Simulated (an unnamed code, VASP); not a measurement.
# WS2 (Tungstenite): VASP beside the unnamed code

Wanted: the spread between two codes on one cell, functional and k mesh. The cell is taken from a series of runs on this material, whose earlier steps may have relaxed, scaled, displaced or heated it; both programs get it as it stands.

Calculated with the unnamed code; plane waves, with VASP 6.6.1 beside it; HSE06 form with 15 % exact exchange, screening 0.2078 1/A.

### Step 1. The starting structure

Symmetry: P6_3/mmc, No. 194, hexagonal system. The conventional cell has a = 3.153 Å, b = 3.153 Å, c = 12.323 Å, α = 90.00°, β = 90.00°, γ = 120.00°. W has 6 S at 2.40 Å nearest. Nearest to S lie 3 W at 2.40 Å. Farther neighbours and most contacts between anions are not listed.

As a file:

```xyz
6
Lattice="3.1532 0.0000 0.0000 -1.5766 2.7308 0.0000 0.0000 0.0000 12.3230" Properties=species:S:1:pos:R:3 pbc="T T T"
W     0.0000    1.8205    3.0808
W     1.5766    0.9103    9.2423
S     0.0000    1.8205    7.6711
S     1.5766    0.9103    1.5096
S     0.0000    1.8205   10.8134
S     1.5766    0.9103    4.6519
```

### Step 2. VASP: G0W0 gap, HSE06 form with 15 % exact exchange, screening 0.2078 1/A

Quasiparticle shifts depend on high empty states and on the cores, so they are the hardest test of two PAW sets.

Lines of VASP's logs that name or quote its potential files are left out.

The run reads the wave functions of an earlier VASP run, which isn't shown here.

Input file INCAR:

```
SYSTEM = WS2
PREC = Accurate
ENCUT = 340
ISMEAR = 0
SIGMA = 0.01
LREAL = .FALSE.
LHFCALC = .TRUE.
AEXX = 0.25
GGA = PE
HFSCREEN = 0.2
LASPH = .TRUE.
NBANDS = 472
PRECFOCK = Fast
ALGO = EVGW0
NELMGW = 1
ENCUTGW = 150
NOMEGA = 64
NBANDSGW = 40
LWAVE = .FALSE.
LCHARG = .FALSE.
```

Input file POSCAR:

```
WS2
1.0
    3.1532000000      0.0000000000      0.0000000000
   -1.5766000000      2.7307513032      0.0000000000
    0.0000000000      0.0000000000     12.3230000000
W S
2 4
Direct
    0.3333333333      0.6666666667      0.2500000000
    0.6666666667      0.3333333333      0.7500000000
    0.3333333333      0.6666666667      0.6225000000
    0.6666666667      0.3333333333      0.1225000000
    0.3333333333      0.6666666667      0.8775000000
    0.6666666667      0.3333333333      0.3775000000
```

Input file KPOINTS:

```
Automatic mesh
0
Gamma
6 6 2
0 0 0
```

Potentials, in the order of the species: W_sv_GW and S_GW (PBE family, release 64).

Command:

```
$ mpirun -np 8 vasp_std
```

Numbers of over 12 decimals in the logs are rounded to 6 here.

The log of the run:

```text
[banner, memory and clock lines left out]
running    8 mpi-ranks, on    1 nodes
 distrk:  each k-point on    8 cores,    1 groups
 distr:  one band on    1 cores,    8 groups

 POSCAR found type information on POSCAR W S
 POSCAR found :  2 types and       6 ions
|                                                                             |
|           W    W    AA    RRRRR   N    N  II  N    N   GGGG   !!!           |
|           W    W   A  A   R    R  NN   N  II  NN   N  G    G  !!!           |
|           W    W  A    A  R    R  N N  N  II  N N  N  G       !!!           |
|           W WW W  AAAAAA  RRRRR   N  N N  II  N  N N  G  GGG   !            |
|           WW  WW  A    A  R   R   N   NN  II  N   NN  G    G                |
|           W    W  A    A  R    R  N    N  II  N    N   GGGG   !!!           |
|                                                                             |
|     For optimal performance we recommend to set                             |
|       NCORE = 2 up to number-of-cores-per-socket                            |
|     NCORE specifies how many cores store one orbital (NPAR=cpu/NCORE).      |
|     This setting can greatly improve the performance of VASP for DFT.       |
|     The default, NCORE=1 might be grossly inefficient on modern             |
|     multi-core architectures or massively parallel machines. Do your [...]  |
|     Unfortunately you need to use the default for GW and RPA                |
|     calculations (for HF NCORE is supported but not extensively tested      |
|     yet).                                                                   |
|                                                                             |

|                                                                             |
|           W    W    AA    RRRRR   N    N  II  N    N   GGGG   !!!           |
|           W    W   A  A   R    R  NN   N  II  NN   N  G    G  !!!           |
|           W    W  A    A  R    R  N N  N  II  N N  N  G       !!!           |
|           W WW W  AAAAAA  RRRRR   N  N N  II  N  N N  G  GGG   !            |
|           WW  WW  A    A  R   R   N   NN  II  N   NN  G    G                |
|           W    W  A    A  R    R  N    N  II  N    N   GGGG   !!!           |
|                                                                             |
|     The default for ENCUTGWSOFT is different in this version of VASP.       |
|     please manually set ENCUTGWSOFT =150 in the INCAR file.                 |
|                                                                             |

 LDA part: xc-table for (Slater+PW92), standard interpolation
 found WAVECAR, reading the header
 POSCAR, INCAR and KPOINTS ok, starting setup
 FFT: planning ... GRIDC
 FFT: planning ... GRID_SOFT
 FFT: planning ... GRID
 reading WAVECAR
 the WAVECAR file was read successfully
 initial charge from wavefunction

 The Fermi energy was updated, please check that it is located mid-gap
 values below the HOMO (VB) or above the LUMO (CB) will cause erroneous energies
 E-fermi :   8.2774

 calculate exact exchange contribution
 the WAVEDER file was read successfully
|                                                                             |
|           W    W    AA    RRRRR   N    N  II  N    N   GGGG   !!!           |
|           W    W   A  A   R    R  NN   N  II  NN   N  G    G  !!!           |
|           W    W  A    A  R    R  N N  N  II  N N  N  G       !!!           |
|           W WW W  AAAAAA  RRRRR   N  N N  II  N  N N  G  GGG   !            |
|           WW  WW  A    A  R   R   N   NN  II  N   NN  G    G                |
|           W    W  A    A  R    R  N    N  II  N    N   GGGG   !!!           |
|                                                                             |
|     Automatic setting of frequency mesh for GW failed. Frequency mesh       |
|     properly not suitable for determining QP energies. Consider             |
|     increasing number of kpoints.                                           |
|                                                                             |

energies w=
    0.000    0.000    0.862    0.000    1.723    0.000    2.579    0.000
    3.430    0.000    4.274    0.000    5.110    0.000    5.936    0.000
    6.752    0.000    7.557    0.000    8.351    0.000    9.134    0.000
    9.907    0.000   10.669    0.000   11.422    0.000   12.166    0.000
   12.902    0.000   13.632    0.000   14.355    0.000   15.075    0.000
   15.791    0.000   16.506    0.000   17.221    0.000   17.938    0.000
   18.657    0.000   19.382    0.000   20.114    0.000   20.855    0.000
   21.607    0.000   22.373    0.000   23.155    0.000   23.955    0.000
   24.777    0.000   25.625    0.000   26.501    0.000   27.411    0.000
   28.358    0.000   29.347    0.000   30.386    0.000   31.480    0.000
   32.637    0.000   33.866    0.000   35.178    0.000   36.586    0.000
   38.102    0.000   39.746    0.000   41.538    0.000   43.503    0.000
   45.672    0.000   48.084    0.000   50.786    0.000   53.839    0.000
   57.322    0.000   61.336    0.000   66.018    0.000   71.553    0.000
   78.199    0.000   86.330    0.000   96.503    0.000  109.590    0.000
  127.034    0.000  151.413    0.000  187.826    0.000  247.967    0.000
 responsefunction array rank=     456
 LDA part: xc-table for (Slater+PW92), standard interpolation

 allocating   8 responsefunctions rank=   456
 shmem allocating  64 responsefunctions rank=   456
 response function shared by NCSHMEM nodes    1
 Doing            8  frequencies on each core in blocks of           64
NQ=   1    0.0000    0.0000    0.0000,
|.........|.........|.........|.........|.........|.........|.........|.........
 performed       2198000 updates of chi_q(r,r)
 total number of BLAS operations       3389.52 Gflops
NQ=   2    0.1667   -0.0000    0.0000,
|.........|.........|.........|.........|.........|.........|.........|.........
 performed       6133000 updates of chi_q(r,r)
 total number of BLAS operations       9346.97 Gflops
NQ=   3    0.3333   -0.0000    0.0000,
|.........|.........|.........|.........|.........|.........|.........|.........
 performed      10068000 updates of chi_q(r,r)
 total number of BLAS operations      15497.69 Gflops
NQ=   4    0.5000   -0.0000    0.0000,
|.........|.........|.........|.........|.........|.........|.........|.........
 performed      13021000 updates of chi_q(r,r)
 total number of BLAS operations      20114.00 Gflops
NQ=   5    0.1667    0.1667    0.0000,
|.........|.........|.........|.........|.........|.........|.........|.........
 performed      16956000 updates of chi_q(r,r)
 total number of BLAS operations      26016.79 Gflops
NQ=   6    0.3333    0.1667    0.0000,
|.........|.........|.........|.........|.........|.........|.........|.........
 performed      21344000 updates of chi_q(r,r)
 total number of BLAS operations      33094.67 Gflops
NQ=   7    0.3333    0.3333    0.0000,
|.........|.........|.........|.........|.........|.........|.........|.........
 performed      23920000 updates of chi_q(r,r)
 total number of BLAS operations      37323.73 Gflops
NQ=   8    0.0000    0.0000    0.5000,
|.........|.........|.........|.........|.........|.........|.........|.........
 performed      26118000 updates of chi_q(r,r)
 total number of BLAS operations      40790.90 Gflops
NQ=   9    0.1667   -0.0000    0.5000,
|.........|.........|.........|.........|.........|.........|.........|.........
 performed      30053000 updates of chi_q(r,r)
 total number of BLAS operations      46720.98 Gflops
NQ=  10    0.3333   -0.0000    0.5000,
|.........|.........|.........|.........|.........|.........|.........|.........
 performed      33988000 updates of chi_q(r,r)
 total number of BLAS operations      52705.85 Gflops
NQ=  11    0.5000   -0.0000    0.5000,
|.........|.........|.........|.........|.........|.........|.........|.........
 performed      36941000 updates of chi_q(r,r)
 total number of BLAS operations      57364.04 Gflops
NQ=  12    0.1667    0.1667    0.5000,
|.........|.........|.........|.........|.........|.........|.........|.........
 performed      40876000 updates of chi_q(r,r)
 total number of BLAS operations      63131.29 Gflops
NQ=  13    0.3333    0.1667    0.5000,
|.........|.........|.........|.........|.........|.........|.........|.........
 performed      45264000 updates of chi_q(r,r)
 total number of BLAS operations      70114.90 Gflops
NQ=  14    0.3333    0.3333    0.5000,
|.........|.........|.........|.........|.........|.........|.........|.........
 performed      47840000 updates of chi_q(r,r)
 total number of BLAS operations      74400.16 Gflops
 resolving degeneracies of screened two electron integrals

 calculate QP shifts <psi_nk| G(iteration)W_0 |psi_nk>: iteration 1
 entering main loop
```

Parts of OUTCAR (step 2):

```text
ion  position               nearest neighbor table
   1  0.333  0.667  0.250-   4 2.40   6 2.40   4 2.40   6 2.40   4 2.40   6 2.40
   2  0.667  0.333  0.750-   3 2.40   5 2.40   3 2.40   5 2.40   3 2.40   5 2.40
   3  0.333  0.667  0.623-   2 2.40   2 2.40   2 2.40
   4  0.667  0.333  0.123-   1 2.40   1 2.40   1 2.40
   5  0.333  0.667  0.877-   2 2.40   2 2.40   2 2.40
   6  0.667  0.333  0.377-   1 2.40   1 2.40   1 2.40

  LATTYP: Found a hexagonal cell.
 ALAT       =     3.1532000000
 C/A-ratio  =     3.9080933655

 Subroutine GETGRP returns: Found 24 space group operations
 (whereof 12 operations were pure point group operations)

The static configuration has the point symmetry D_3d.
 The point group associated with its full space group is D_6h.

 Found     14 irreducible k-points:

   k-points           NKPTS =     14   k-points in BZ     NKDIM =     72   number of bands    NBANDS=    472

   dimension x,y,z NGX =    20 NGY =   20 NGZ =   80
   dimension x,y,z NGXF=    40 NGYF=   40 NGZF=  160

   ENCUT  =  340.0 eV  24.99 Ry    5.00 a.u.   4.74  4.74 18.53*2*pi/ulx,y,z

   NELECT =      52.0000    total number of electrons

  energy-cutoff  :      340.00
  volume of cell :      106.11
      direct lattice vectors                 reciprocal lattice vectors
     3.153200000  0.000000000  0.000000000     0.317138145  0.183099794  0.000000000
    -1.576600000  2.730751303  0.000000000     0.000000000  0.366199587  0.000000000
     0.000000000  0.000000000 12.323000000     0.000000000  0.000000000  0.081149071

 k-points in reciprocal lattice and weights: Automatic mesh
   0.00000000  0.00000000  0.00000000       0.014
   0.16666667 -0.00000000  0.00000000       0.083
   0.33333333 -0.00000000  0.00000000       0.083
   0.50000000 -0.00000000  0.00000000       0.042
   0.16666667  0.16666667  0.00000000       0.083
   0.33333333  0.16666667  0.00000000       0.167
   0.33333333  0.33333333  0.00000000       0.028
   0.00000000  0.00000000  0.50000000       0.014
   0.16666667 -0.00000000  0.50000000       0.083
[...]
0.33333333  0.16666667  0.50000000       0.167
   0.33333333  0.33333333  0.50000000       0.028

 E-fermi :   8.2774

 QP shifts <psi_nk| G(iteration)W_0 |psi_nk>: iteration 1
 for sc-GW calculations column KS-energies equals QP-energies in previous step
 and V_xc(KS)=  KS-energies - (<T + V_ion + V_H > + <T+V_H+V_ion>^1  + <V_x>^1)
 k-point   1 :       0.0000    0.0000    0.0000
  band No.  KS-energies  QP-energies   sigma(KS)   V_xc(KS)     V^pw_x(r,r')   Z            occupation Imag(sigma)
    ...
     23       5.0801       5.0553     -15.7322     -15.7006     -17.1756       0.7861       2.0000       0.1842
     24       5.7045       5.5759     -14.6079     -14.4444     -16.4599       0.7863       2.0000       0.2048
     25       6.1846       6.1438     -14.5302     -14.4785     -15.4382       0.7882       2.0000       0.1568
     26       7.5162       7.4703     -15.5361     -15.4778     -16.0064       0.7879       2.0000       0.1023
     27      10.5441      10.6889     -14.3220     -14.5056     -10.1839       0.7887       0.0000      -0.2403
     28      10.5441      10.6889     -14.3220     -14.5056     -10.1839       0.7887       0.0000      -0.2403
     29      10.5497      10.6430     -14.3291     -14.4483     -10.4013       0.7820       0.0000      -0.2497
     30      10.5497      10.6430     -14.3291     -14.4483     -10.4013       0.7820       0.0000      -0.2497
    ...

 k-point   2 :       0.1667   -0.0000    0.0000
  band No.  KS-energies  QP-energies   sigma(KS)   V_xc(KS)     V^pw_x(r,r')   Z            occupation Imag(sigma)
    ...
     23       4.8619       4.7711     -14.5439     -14.4281     -16.4426       0.7849       2.0000       0.2178
     24       5.7634       5.6465     -14.6101     -14.4615     -16.4465       0.7863       2.0000       0.2006
     25       6.1165       6.1083     -14.8619     -14.8515     -15.8571       0.7859       2.0000       0.1622
     26       6.5893       6.5652     -15.1590     -15.1284     -15.9837       0.7868       2.0000       0.1392
     27       9.6957       9.7702     -13.7607     -13.8551      -9.9415       0.7902       0.0000      -0.2180
     28      10.1535      10.2653     -14.3647     -14.5073     -10.4923       0.7840       0.0000      -0.2338
     29      10.4000      10.5341     -14.1778     -14.3467      -9.9320       0.7944       0.0000      -0.2405
     30      10.4102      10.5074     -14.4253     -14.5494     -10.4385       0.7827       0.0000      -0.2518
    ...

 k-point   3 :       0.3333   -0.0000    0.0000
  band No.  KS-energies  QP-energies   sigma(KS)   V_xc(KS)     V^pw_x(r,r')   Z            occupation Imag(sigma)
    ...
     23       4.9198       4.8781     -14.9814     -14.9282     -16.8540       0.7829       2.0000       0.2186
     24       5.0603       5.0236     -15.1084     -15.0616     -16.9137       0.7848       2.0000       0.2110
     25       5.2544       5.2578     -14.4096     -14.4140     -15.7009       0.7871       2.0000       0.2009
     26       5.5489       5.5619     -14.7213     -14.7378     -15.9651       0.7868       2.0000       0.1886
     27       9.7849       9.8735     -14.0134     -14.1257     -10.0202       0.7889       0.0000      -0.2330
     28      10.0680      10.2131     -15.1621     -15.3480     -11.0093       0.7808       0.0000      -0.2502
     29      10.2475      10.3881     -15.3140     -15.4944     -11.0949       0.7792       0.0000      -0.2602
     30      10.6262      10.7296     -14.6931     -14.8253     -10.4544       0.7824       0.0000      -0.2754
    ...

 k-point   4 :       0.5000   -0.0000    0.0000
  band No.  KS-energies  QP-energies   sigma(KS)   V_xc(KS)     V^pw_x(r,r')   Z            occupation Imag(sigma)
    ...
     23       5.2531       5.1676     -14.6789     -14.5703     -16.5056       0.7871       2.0000       0.2056
     24       5.4708       5.3902     -14.8493     -14.7472     -16.6024       0.7889       2.0000       0.1965
     25       5.5594       5.4996     -13.9921     -13.9168     -15.3625       0.7937       2.0000       0.1857
     26       5.7654       5.7366     -14.4151     -14.3786     -15.6812       0.7908       2.0000       0.1776
     27      10.5207      10.6751     -16.1383     -16.3377     -11.5982       0.7744       0.0000      -0.2924
     28      10.5706      10.7213     -16.1638     -16.3587     -11.5973       0.7734       0.0000      -0.2964
     29      10.8193      10.8994     -14.8051     -14.9077     -10.3334       0.7804       0.0000      -0.3028
     30      11.1392      11.2326     -15.7125     -15.8331     -11.0581       0.7742       0.0000      -0.3337
    ...

[... 4 further parts left out ...]
```

This run has no spin polarisation, so a moment on W, if there is one, isn't seen. The PAW data sets were made with PBE, which is usual practice but a small mismatch for other functionals.

### Correction: the share of exact exchange, and the frequency grid

The two programs did not start from the same functional. The comparison was meant to have 15 % exact exchange, as the headings say and as the unnamed code was given, but the INCAR of VASP's run of step 2 has AEXX = 0.25. That is a valid input, so VASP had no reason to object, and the first comparison says nothing about the programs. The ground state, the empty bands and the GW step all have to be run again with the right share.

The frequency grid needs mending too. The log has this warning:

```text
 -----------------------------------------------------------------------------
|                                                                             |
|           W    W    AA    RRRRR   N    N  II  N    N   GGGG   !!!           |
|           W    W   A  A   R    R  NN   N  II  NN   N  G    G  !!!           |
|           W    W  A    A  R    R  N N  N  II  N N  N  G       !!!           |
|           W WW W  AAAAAA  RRRRR   N  N N  II  N  N N  G  GGG   !            |
|           WW  WW  A    A  R   R   N   NN  II  N   NN  G    G                |
|           W    W  A    A  R    R  N    N  II  N    N   GGGG   !!!           |
|                                                                             |
|     Automatic setting of frequency mesh for GW failed. Frequency mesh       |
|     properly not suitable for determining QP energies. Consider             |
|     increasing number of kpoints.                                           |
|                                                                             |
 -----------------------------------------------------------------------------
```

With NOMEGA = 64 and the range left to VASP, the grid reaches 248 eV, and near 10 eV its points lie 0.76 eV apart. Its first step, 0.86 eV, is too large beside a starting gap of 1.52 eV. The warning suggests more k points, but the grid itself can be refined on the same mesh. Unless CSHIFT is set, fewer frequencies also mean a wider broadening of the response, and a wide broadening shifts the quasiparticle levels.

The cure is more frequencies, with the end of the grid's dense part (OMEGAMAX) set by hand. CSHIFT is fixed as well, or the broadening would change with every grid. After a fresh ground state and empty bands, the GW step runs with these changes:

```diff
-AEXX = 0.25
+AEXX = 0.15
-HFSCREEN = 0.2
+HFSCREEN = 0.2078
-NOMEGA = 64
+NOMEGA = 384
+MAXMEM = 1400
+OMEGAMAX = 30
+CSHIFT = 0.2
```

MAXMEM only caps each rank's memory. Started by `mpirun -np 8 vasp_std`, it gives these band edges in OUTCAR:

```text
 k-point   1 :       0.0000    0.0000    0.0000
  band No.  KS-energies  QP-energies   sigma(KS)   V_xc(KS)     V^pw_x(r,r')   Z            occupation Imag(sigma)
    ...
     26       7.6729       7.5556     -15.5184     -15.3668     -15.9722       0.7735       2.0000       0.0038
    ...
 k-point   5 :       0.1667    0.1667    0.0000
  band No.  KS-energies  QP-energies   sigma(KS)   V_xc(KS)     V^pw_x(r,r')   Z            occupation Imag(sigma)
    ...
     27       8.9592       9.0442     -13.5825     -13.6911      -9.8676       0.7821       0.0000      -0.0412
```

The series that tests it:

| run | NOMEGA | OMEGAMAX (eV) | CSHIFT (eV) | spacing near 10 eV (eV) | grid warning | gap (eV) |
| --- | --- | --- | --- | --- | --- | --- |
| first run | 64 | default | default | 0.76 | yes | 1.659 |
| with AEXX mended | 64 | default | default | 0.75 | yes | 1.578 |
| test | 192 | 30 | 0.4 | 0.30 | no | 1.498 |
| test | 192 | 30 | 0.2 | 0.30 | no | 1.489 |
| rerun | 384 | 30 | 0.2 | 0.15 | no | 1.489 |

Doubling the grid from 192 to 384 points moves the gap by under 1 meV, and the warning is gone. Halving the broadening from 0.4 to 0.2 eV moves it by 10 meV. That leaves about 0.02 eV of doubt from the frequency integration. Differences are taken before rounding. The first run was on 8 MPI ranks of AMD EPYC 7R43 (Zen 3), shared host. The new runs used another build of VASP 6.6.1, on 8 MPI ranks of AMD EPYC (Zen 3) in a virtual machine, shared host.

The quasiparticle gap on this mesh is 1.49 eV, not 1.66 eV: the first set-up put it 0.17 eV (11 %) too high. The smallest direct gap goes from 2.57 to 2.43 eV. The reruns keep the bands, response cutoff and k mesh of the first, so they say nothing about convergence in those.

(Part 1 of 2 ends here.)

[Lines on the potential files, build, host, timing and source positions are cut from VASP's logs without a mark.]

[Logs are printed without paths, hosts, clocks, repeated set-up lines and the standing remarks that a program may print on its own settings, such as how far it seeks lower states.]

[Hosts, paths, dates, database ids (printed as entryN), source tags and the programs' standing remarks are cut or masked in the printed files.]

[VASP runs that did not converge can be left out without a line of their own.]
